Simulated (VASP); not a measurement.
# Si (P6_3/mmc) in VASP: a series of runs

The runs below take Si through G0W0 quasiparticle levels, with PBE.

Everything below comes from runs of VASP 6.6.1. Logs are shortened: lines on timing, memory, paths and dates and some standing lists are left out, and cuts for length are marked.

**1. The cell of the first run**

It takes space group P6_3/mmc (No. 194, hexagonal). Conventional cell: a = 3.832 Å, b = 3.832 Å, c = 6.341 Å, α = 90.00°, β = 90.00°, γ = 120.00°. Si (site symmetry 3m) has 4 Si at 2.35 to 2.37 Å within 3.1 Å.

This isn't the form of Si at room conditions, which is diamond.

**2. G0W0 quasiparticle levels, PBE**

Input file POSCAR:

```
Si
1.0
    3.8321296575      0.0000000000      0.0000000000
   -1.9160648287      3.3187216340      0.0000000000
    0.0000000000      0.0000000000      6.3412164314
Si
4
Direct
    0.3333333333      0.6666666667      0.0005609359
    0.6666666667      0.3333333333      0.5005609359
    0.3333333333      0.6666666667      0.3744390641
    0.6666666667      0.3333333333      0.8744390641
```

Input file INCAR.step1:

```
SYSTEM = Si
ALGO = Normal ; EDIFF = 1E-8
ENCUT = 500 ; GGA = PE
ISMEAR = 0 ; LASPH = .TRUE.
LCHARG = .FALSE. ; LREAL = .FALSE.
LWAVE = .TRUE. ; NELM = 80
PREC = Accurate ; SIGMA = 0.01
```

Input file INCAR.step2:

```
SYSTEM = Si
ALGO = Exact ; EDIFF = 1E-8
ENCUT = 500 ; GGA = PE
ISMEAR = 0 ; ISTART = 1
LASPH = .TRUE. ; LCHARG = .FALSE.
LOPTICS = .TRUE. ; LREAL = .FALSE.
LWAVE = .TRUE. ; NBANDS = 139
NELM = 1 ; PREC = Accurate
SIGMA = 0.01
```

Input file INCAR.step3:

```
SYSTEM = Si
ALGO = EVGW0 ; EDIFF = 1E-8
ENCUT = 500 ; ENCUTGW = 80.0
GGA = PE ; ISMEAR = 0
ISTART = 1 ; LASPH = .TRUE.
LCHARG = .FALSE. ; LREAL = .FALSE.
LWAVE = .FALSE. ; NBANDS = 139
NBANDSGW = 16 ; NELMGW = 1
NOMEGA = 96 ; OMEGAMAX = 20
PREC = Accurate ; PRECFOCK = Fast
SIGMA = 0.01
```

Input file KPOINTS:

```
k-points
0
G
  6 6 4
  0 0 0
```

Potentials or basis: VASP PAW PBE potentials, release 64 (Si_GW).

Command:

```sh
cat potpaw_PBE.64/Si_GW/POTCAR > POTCAR
cp INCAR.step1 INCAR
mpirun -np 1 vasp_std > vasp.out
cp INCAR.step2 INCAR
mpirun -np 1 vasp_std > vasp.out
cp INCAR.step3 INCAR
mpirun -np 1 vasp_std > vasp.out
```

OUTCAR:

```text
SYSTEM = Si
   EDIFF = 1E-8
   ENCUT = 500
   ENCUTGW = 80.0
   GGA = PE
   ISMEAR = 0
   ISTART = 1
   LASPH = .TRUE.
   LREAL = .FALSE.
   NELMGW = 1
   PREC = Accurate
   PRECFOCK = Fast

 ion  position               nearest neighbor table
   1  0.333  0.667  0.001-   4 2.35   4 2.35   4 2.35   3 2.37
   2  0.667  0.333  0.501-   3 2.35   3 2.35   3 2.35   4 2.37
   3  0.333  0.667  0.374-   2 2.35   2 2.35   2 2.35   1 2.37
   4  0.667  0.333  0.874-   1 2.35   1 2.35   1 2.35   2 2.37

  LATTYP: Found a hexagonal cell.
 ALAT       =     3.8321296575
 C/A-ratio  =     1.6547499689

  Lattice vectors:

 A1 = (   3.8321296575,   0.0000000000,   0.0000000000)
 A2 = (  -1.9160648287,   3.3187216340,   0.0000000000)
 A3 = (   0.0000000000,   0.0000000000,   6.3412164314)

Analysis of symmetry for initial positions (statically):
=====================================================================
 Subroutine PRICEL returns:
 Original cell was already a primitive cell.

 Routine SETGRP: Setting up the symmetry group for a
 hexagonal supercell.

 Subroutine GETGRP returns: Found 24 space group operations
 (whereof  6 operations were pure point group operations)
 out of a pool of 24 trial point group operations.

The static configuration has the point symmetry C_3v.
 The point group associated with its full space group is D_6h.

Analysis of symmetry for dynamics (positions and initial velocities):
=====================================================================
 Subroutine PRICEL returns:
 Original cell was already a primitive cell.

 Routine SETGRP: Setting up the symmetry group for a
 hexagonal supercell.

 Subroutine GETGRP returns: Found 24 space group operations
 (whereof  6 operations were pure point group operations)
 out of a pool of 24 trial point group operations.

The dynamic configuration has the point symmetry C_3v.
 The point group associated with its full space group is D_6h.

 Subroutine INISYM returns: Found 24 space group operations
 (whereof  6 operations are pure point group operations),
 and found     1 'primitive' translations

----------------------------------------------------------------------------------------

                                     Primitive cell

  volume of cell :      80.6461

  direct lattice vectors                    reciprocal lattice vectors
     3.832129657  0.000000000  0.000000000     0.260951505  0.150660421  0.000000000
    -1.916064829  3.318721634  0.000000000     0.000000000  0.301320843  0.000000000
     0.000000000  0.000000000  6.341216431     0.000000000  0.000000000  0.157698450

  length of vectors
     3.832129657  3.832129657  6.341216431     0.301320843  0.301320843  0.157698450

  position of ions in fractional coordinates (direct lattice)
     0.333333333  0.666666667  0.000560936
     0.666666667  0.333333333  0.500560936
     0.333333333  0.666666667  0.374439064
     0.666666667  0.333333333  0.874439064

  ion indices of the primitive-cell ions
   primitive index   ion index
                 1           1
                 2           2
                 3           3
                 4           4

----------------------------------------------------------------------------------------

 KPOINTS: k-points

Automatic generation of k-mesh.
 Grid dimensions read from file:
 generate k-points for:    6    6    4

 Generating k-lattice:

  Cartesian coordinates                     Fractional coordinates (reciprocal lattice)
     0.043491917  0.025110070  0.000000000     0.166666667  0.000000000  0.000000000
     0.000000000  0.050220140  0.000000000     0.000000000  0.166666667  0.000000000
     0.000000000  0.000000000  0.039424612     0.000000000  0.000000000  0.250000000

  Length of vectors
     0.050220140  0.050220140  0.039424612

  Shift w.r.t. Gamma in fractional coordinates (k-lattice)
     0.000000000  0.000000000  0.000000000

 Subroutine IBZKPT returns following result:
 ===========================================

 Found     21 irreducible k-points:

 Following reciprocal coordinates:
            Coordinates               Weight
  0.000000  0.000000  0.000000      1.000000
  0.166667 -0.000000  0.000000      6.000000
  0.333333 -0.000000  0.000000      6.000000
  0.500000 -0.000000  0.000000      3.000000
  0.166667  0.166667  0.000000      6.000000
  0.333333  0.166667  0.000000     12.000000
[... 13 lines left out ...]
  0.333333  0.166667  0.500000     12.000000
  0.333333  0.333333  0.500000      2.000000
   k-points           NKPTS =     21   k-points in BZ     NKDIM =    144   number of bands    NBANDS=    139
   number of dos      NEDOS =    301   number of ions     NIONS =      4
   total plane-waves  NPLWV =  37632
   dimension x,y,z NGX =    28 NGY =   28 NGZ =   48
   dimension x,y,z NGXF=    56 NGYF=   56 NGZF=   96
   ions per type =               4
   NGX,Y,Z   is equivalent  to a cutoff of  12.15, 12.15, 12.58 a.u.
   NGXF,Y,Z  is equivalent  to a cutoff of  24.29, 24.29, 25.17 a.u.
 SYSTEM =  Si
   PREC   = accura    normal or accurate (medium, high low for compatibility)
   ISTART =      1    job   : 0-new  1-cont  2-samecut
   ICHARG =      0    charge: 1-file 2-atom 10-const
   ISPIN  =      1    spin polarized calculation?
   LNONCOLLINEAR =      F non collinear calculations
   LSORBIT =      F    spin-orbit coupling
   LASPH  =      T    aspherical Exc in radial PAW
   ENCUT  =  500.0 eV  36.75 Ry    6.06 a.u.   6.99  6.99 11.56*2*pi/ulx,y,z
   NELM   =     60;   NELMIN=  2; NELMDL=  0     # of ELM steps
   EDIFF  = 0.1E-07   stopping-criterion for ELM
   LREAL  =      F    real-space projection
   EDIFFG = 0.1E-06   stopping-criterion for IOM
   NSW    =      0    number of steps for IOM
   IBRION =     -1    ionic relax: 0-MD 1-quasi-New 2-CG
   NFREE  =      0    steps in history (QN), initial steepest desc. (CG)
   ISIF   =      0    stress and relaxation
   ISYM   =      3    0-nonsym 1-usesym 2-fastsym
   POTIM  = 0.5000    time-step for ionic-motion
   TEBEG  =    0.0;   TEEND  =   0.0 temperature during run
   PSTRESS=    0.0 pullay stress
   NELECT =      16.0000    total number of electrons
   NUPDOWN=      -1.0000    fix difference up-down
   EMIN   =  10.00;   EMAX   =-10.00  energy-range for DOS
   EFERMI =   0.00;   METHOD = LEGACY
   ISMEAR =     0;   SIGMA  =   0.01  broadening in eV -4-tet -1-fermi 0-gaus
   EFERMI_NEDOS =   21; number of points for ismear=-14 and -15
   IALGO  =     38    algorithm
   IMIX   =      4    mixing-type and parameters
     AMIX     =   0.40;   BMIX     =  1.00
     AMIX_MAG =   1.60;   BMIX_MAG =  1.00
  volume/ion in A,a.u.               =      20.16       136.06
  Fermi-wavevector in a.u.,A,eV,Ry     =   0.954817  1.804343 12.404107  0.911676
  Thomas-Fermi vector in A             =   2.083599
   LORBIT       =      0    0 simple, 1 ext, 2 COOP (PROOUT), +10 PAW based schemes
   GGA     = PE    functional components
   LHFCALC =     T    Hartree Fock is set to
   PRECFOCK=fast      Normal, Fast or Accurate (Low or Medium for compatibility)
   ENCUT4O =  -1.0   cutoff for four orbital integrals eV
   NKREDX  =     1    reduce k-point grid by
   NKREDY  =     1    reduce k-point grid by
   NKREDZ  =     1    reduce k-point grid by
   AEXX    =    1.0000 exact exchange contribution
   HFSCREEN=    0.0000 screening length (either q_TF or 0.3 A-1)
   HFSCREENC=   0.0000 screening length for correlation (either q_TF or 0.3 A-1)
   ENCUTFOCK=  -1.0 apply spherical cutoff to Coloumb kernel
   IVDW    =     0    specifies the selected vdW correction
   LEPSILON=     F    determine dielectric tensor
   LRPA    =     F    only Hartree local field effects (RPA)
   LRPAFORCE           =     F    calculate RPA forces
   ENCUTGW             =  80.0    cutoff for response function in eV
   ENCUTGWSOFT         =  64.0    soft cutoff for Coulomb kernel in GW response function in eV
   ENCUTLF             =  -1.0    cutoff for local field effects
   NELMGW              =     1    number of iterations in solving QP/BSE equation
   NELMHF              =     1    number of iterations in the inner HF iteration
   NKREDLFX            =     1    NKREDLFY  =   1   NKREDLFZ  =   1
 non-spin polarized calculation
 Gauss-broadening in eV      SIGMA  =   0.01
  energy-cutoff  :      500.00
  volume of cell :       80.65
 maximum number of plane-waves:      2060
 NGX is ok and might be reduce to    28
  NGX = 16; NGY = 16; NGZ = 28
   NGX = 13   NGY = 13   NGZ = 23
 maximum number of plane-waves:       138
 NGX is ok and might be reduce to    14

 QP shifts <psi_nk| G(iteration)W_0 |psi_nk>: iteration 1
 for sc-GW calculations column KS-energies equals QP-energies in previous step
 and V_xc(KS)=  KS-energies - (<T + V_ion + V_H > + <T+V_H+V_ion>^1  + <V_x>^1)

 k-point   1 :       0.0000    0.0000    0.0000
  band No.  KS-energies  QP-energies   sigma(KS)   V_xc(KS)     V^pw_x(r,r')   Z            occupation Imag(sigma)

      1      -6.5303      -6.7667     -10.8155     -10.4501     -17.4977       0.6468       2.0000       1.1633
      2      -4.2580      -4.5257     -11.2377     -10.8413     -16.8917       0.6752       2.0000       0.8110
      3      -1.5567      -1.8872     -10.6607     -10.1825     -14.8672       0.6913       2.0000       0.4149
      4       4.1430       3.8158     -11.5468     -11.1088     -12.9751       0.7470       2.0000       0.0418
      5       4.1430       3.8158     -11.5468     -11.1088     -12.9751       0.7470       2.0000       0.0418
      6       5.2967       5.0445     -11.6673     -11.3349     -12.5346       0.7587       2.0000       0.0296
[... 8 lines left out ...]
     15       9.8190      10.1439      -9.7407     -10.1806      -5.1376       0.7385       0.0000      -0.1004
     16      11.5876      11.9426      -9.1244      -9.5978      -4.3412       0.7500       0.0000      -0.1635

 k-point   2 :       0.1667   -0.0000    0.0000
  band No.  KS-energies  QP-energies   sigma(KS)   V_xc(KS)     V^pw_x(r,r')   Z            occupation Imag(sigma)

      1      -6.2092      -6.4550     -10.8570     -10.4794     -17.3887       0.6510       2.0000       1.1154
      2      -3.9296      -4.1991     -11.2591     -10.8628     -16.7602       0.6800       2.0000       0.7608
      3      -1.4115      -1.7310     -10.8116     -10.3526     -14.9659       0.6960       2.0000       0.3993
      4       2.2708       1.9161     -10.9804     -10.4917     -13.0143       0.7258       2.0000       0.0770
      5       3.5970       3.2519     -11.3524     -10.8867     -12.9397       0.7411       2.0000       0.0474
      6       3.8009       3.5308     -11.6374     -11.2731     -13.1664       0.7417       2.0000       0.0496
[... 8 lines left out ...]
     15      10.9493      11.2785      -9.9469     -10.3963      -4.9767       0.7326       0.0000      -0.1538
     16      11.3275      11.5553      -9.0888      -9.3925      -4.2263       0.7500       0.0000      -0.1580
[... 348 lines left out ...]
      5       2.0646       1.6793     -10.7496     -10.2172     -12.8853       0.7237       2.0000       0.0823
      6       2.0646       1.6793     -10.7496     -10.2172     -12.8853       0.7237       2.0000       0.0823
[... 8 lines left out ...]
     15      12.4154      12.6702      -9.7472     -10.0946      -4.2627       0.7333       0.0000      -0.2584
     16      12.4154      12.6702      -9.7472     -10.0946      -4.2627       0.7333       0.0000      -0.2584

 k-point  21 :       0.3333    0.3333    0.5000
  band No.  KS-energies  QP-energies   sigma(KS)   V_xc(KS)     V^pw_x(r,r')   Z            occupation Imag(sigma)

      1      -3.0942      -3.3547     -11.3409     -10.9606     -16.4589       0.6851       2.0000       0.6382
      2      -3.0942      -3.3547     -11.3409     -10.9606     -16.4589       0.6851       2.0000       0.6382
      3      -1.7592      -2.0491     -11.1572     -10.7392     -15.5582       0.6936       2.0000       0.4451
      4      -1.7592      -2.0491     -11.1572     -10.7392     -15.5582       0.6936       2.0000       0.4451
      5       1.1834       0.7727     -10.4366      -9.8599     -13.0010       0.7122       2.0000       0.1219
      6       1.1834       0.7727     -10.4366      -9.8599     -13.0010       0.7122       2.0000       0.1219
[... 8 lines left out ...]
     15      11.9517      12.1506      -9.4880      -9.7553      -4.4720       0.7440       0.0000      -0.1957
     16      11.9517      12.1506      -9.4880      -9.7553      -4.4720       0.7440       0.0000      -0.1957
```

Wall time 13 min (1 thread of Intel Xeon 6975P-C (Granite Rapids), shared host); peak memory 2.1 GiB.

Results:

```
Quasiparticle gap                                   : 0.78 eV
Least direct quasiparticle gap                      : 1.54 eV
Band gap of the starting levels on the mesh         : 0.42 eV
Least direct gap of the starting levels on the mesh : 1.03 eV
```

Caveat: screening cutoff and mesh are small and nothing is extrapolated, so the quasiparticle values aren't converged.

**3. G0W0 quasiparticle levels, PBE**

POSCAR is that of step 2.

Input file INCAR.step1:

```
SYSTEM = Si
ALGO = Normal
EDIFF = 1E-8
ENCUT = 500
GGA = PE
ISMEAR = 0
LASPH = .True.
LCHARG = .False.
LREAL = .False.
LWAVE = .True.
NELM = 80
PREC = Accurate
SIGMA = 0.01
```

Input file INCAR.step2:

```
SYSTEM = Si
ALGO = Exact
EDIFF = 1E-8
ENCUT = 500
GGA = PE
ISMEAR = 0
ISTART = 1
LASPH = .True.
LCHARG = .False.
LOPTICS = .True.
LREAL = .False.
LWAVE = .True.
NBANDS = 311
NELM = 1
PREC = Accurate
SIGMA = 0.01
```

Input file INCAR.step3:

```
SYSTEM = Si
ALGO = EVGW0
EDIFF = 1E-8
ENCUT = 500
ENCUTGW = 140.0
GGA = PE
ISMEAR = 0
ISTART = 1
LASPH = .True.
LCHARG = .False.
LREAL = .False.
LWAVE = .False.
NBANDS = 311
NBANDSGW = 16
NELMGW = 1
NOMEGA = 96
OMEGAMAX = 20
PREC = Accurate
PRECFOCK = Fast
SIGMA = 0.01
```

Input file KPOINTS:

```
k-points
0
Gamma
  6 6 2
  0 0 0
```

Potentials or basis: VASP PAW PBE potentials, release 64 (Si_GW).

Command:

```sh
cat potpaw_PBE.64/Si_GW/POTCAR > POTCAR
cp INCAR.step1 INCAR
mpirun -np 1 vasp_std > vasp.out
cp INCAR.step2 INCAR
mpirun -np 1 vasp_std > vasp.out
cp INCAR.step3 INCAR
mpirun -np 1 vasp_std > vasp.out
```

OUTCAR:

```text
SYSTEM = Si
   EDIFF = 1E-8
   ENCUT = 500
   ENCUTGW = 140.0
   GGA = PE
   ISMEAR = 0
   ISTART = 1
   LASPH = .True.
   LREAL = .False.
   NELMGW = 1
   PREC = Accurate
   PRECFOCK = Fast

 ion  position               nearest neighbor table
   1  0.333  0.667  0.001-   4 2.35   4 2.35   4 2.35   3 2.37
   2  0.667  0.333  0.501-   3 2.35   3 2.35   3 2.35   4 2.37
   3  0.333  0.667  0.374-   2 2.35   2 2.35   2 2.35   1 2.37
   4  0.667  0.333  0.874-   1 2.35   1 2.35   1 2.35   2 2.37

  LATTYP: Found a hexagonal cell.
 ALAT       =     3.8321296575
 C/A-ratio  =     1.6547499689
[... 171 lines left out ...]
   NELMGW              =     1    number of iterations in solving QP/BSE equation
   NELMHF              =     1    number of iterations in the inner HF iteration
   NKREDLFX            =     1    NKREDLFY  =   1   NKREDLFZ  =   1
 non-spin polarized calculation
 Gauss-broadening in eV      SIGMA  =   0.01
  energy-cutoff  :      500.00
  volume of cell :       80.65
 maximum number of plane-waves:      2060
 NGX is ok and might be reduce to    28
  NGX = 16; NGY = 16; NGZ = 28
   NGX = 13   NGY = 13   NGZ = 23
 maximum number of plane-waves:       316

 QP shifts <psi_nk| G(iteration)W_0 |psi_nk>: iteration 1
 for sc-GW calculations column KS-energies equals QP-energies in previous step
 and V_xc(KS)=  KS-energies - (<T + V_ion + V_H > + <T+V_H+V_ion>^1  + <V_x>^1)

 k-point   1 :       0.0000    0.0000    0.0000
  band No.  KS-energies  QP-energies   sigma(KS)   V_xc(KS)     V^pw_x(r,r')   Z            occupation Imag(sigma)

      1      -6.5310      -6.9246     -11.0533     -10.4502     -17.4999       0.6525       2.0000       1.1536
      2      -4.2574      -4.6965     -11.4921     -10.8416     -16.8973       0.6750       2.0000       0.7906
      3      -1.5598      -2.0212     -10.8597     -10.1820     -14.8692       0.6809       2.0000       0.3870
      4       4.1430       3.5900     -11.8503     -11.1090     -12.9431       0.7461       2.0000       0.0394
      5       4.1430       3.5900     -11.8503     -11.1090     -12.9431       0.7461       2.0000       0.0394
      6       5.2934       4.7918     -11.9964     -11.3326     -12.6177       0.7556       2.0000       0.0324
[... 255 lines left out ...]
      2      -3.0956      -3.5332     -11.6000     -10.9602     -16.4607       0.6841       2.0000       0.6236
      3      -1.7592      -2.2275     -11.4161     -10.7391     -15.5575       0.6917       2.0000       0.4308
      4      -1.7592      -2.2275     -11.4161     -10.7391     -15.5575       0.6917       2.0000       0.4308
      5       1.1840       0.6223     -10.6510      -9.8609     -13.0023       0.7110       2.0000       0.1102
      6       1.1840       0.6223     -10.6510      -9.8609     -13.0023       0.7110       2.0000       0.1102
[... 8 lines left out ...]
     15      11.9524      11.9615      -9.7438      -9.7562      -4.4749       0.7412       0.0000      -0.1860
     16      11.9524      11.9615      -9.7438      -9.7562      -4.4749       0.7412       0.0000      -0.1860
```

OUTCAR.step2:

```text
SYSTEM = Si
   EDIFF = 1E-8
   ENCUT = 500
   GGA = PE
[... 877 lines left out ...]
  --------------------------------------------------------------------------------------------------------------
     0.00000    15.85684    15.85684    12.75284     0.00000    -0.00000    -0.00000
     1.69573    20.42543    20.42543    15.89577     0.00000    -0.00000    -0.00000
     3.39146    17.28711    17.28711    27.51484     0.00000    -0.00000    -0.00000
     5.08718    -4.62150    -4.62150    -4.55367    -0.00000    -0.00000    -0.00000
     6.78291    -7.68836    -7.68836    -3.29267    -0.00000    -0.00000    -0.00000
     8.47864    -4.14701    -4.14701    -4.10773    -0.00000    -0.00000    -0.00000
[... 92 lines left out ...]
   166.18134     0.98937     0.98937     0.99027    -0.00000     0.00000     0.00000
   167.87707     0.98960     0.98960     0.99047    -0.00000     0.00000     0.00000
```

Wall time 12 min (1 thread of Intel Xeon 6975P-C (Granite Rapids), shared host); peak memory 1.6 GiB.

Results:

* Quasiparticle gap: 0.91 eV
* Least direct quasiparticle gap: 1.63 eV
* Band gap of the starting levels on the mesh: 0.42 eV
* Least direct gap of the starting levels on the mesh: 1.03 eV

Caveat: the k points lie up to 0.50 Å⁻¹ apart; screening cutoff and mesh are small and nothing is extrapolated, so the quasiparticle values aren't converged.

Follow-up:

There is a warning in the output of the VASP runs behind these results:

```
Automatic setting of frequency mesh for GW failed. Frequency mesh
properly not suitable for determining QP energies. Consider
increasing number of kpoints.
```

The frequency grid is too coarse. The warning speaks of k-points, but it appears when OMEGAMAX/NOMEGA is more than about half the Kohn–Sham gap, and a denser frequency grid ends it on the same k mesh.

Each run in the table below was done again with the change shown and all else as before, and then once more to test whether that is enough. The warning no longer appears.

| run | change | quantity | first run | second run | third run |
| --- | --- | --- | --- | --- | --- |
| Si, PBE, 6×6×4 mesh | NOMEGA 96 → 192, then NOMEGA 288 | quasiparticle gap (eV) | 0.78 | 0.77 | 0.77 |
| Si, PBE, 6×6×2 mesh | NOMEGA 96 → 192, then NOMEGA 288 | quasiparticle gap (eV) | 0.91 | 0.91 | 0.91 |

The first change moves the values by up to 0.01 eV, and the next by less than 0.01 eV, which is a guide to the uncertainty that this setting still leaves. The k mesh, the bands and the response cutoff are unchanged, so this says nothing about their convergence.

All runs used VASP 6.6.1, the later ones in a build with local bug fixes that don't change this comparison. The second runs took 23 min to 28 min each on one core of an Intel Xeon, on a shared host.
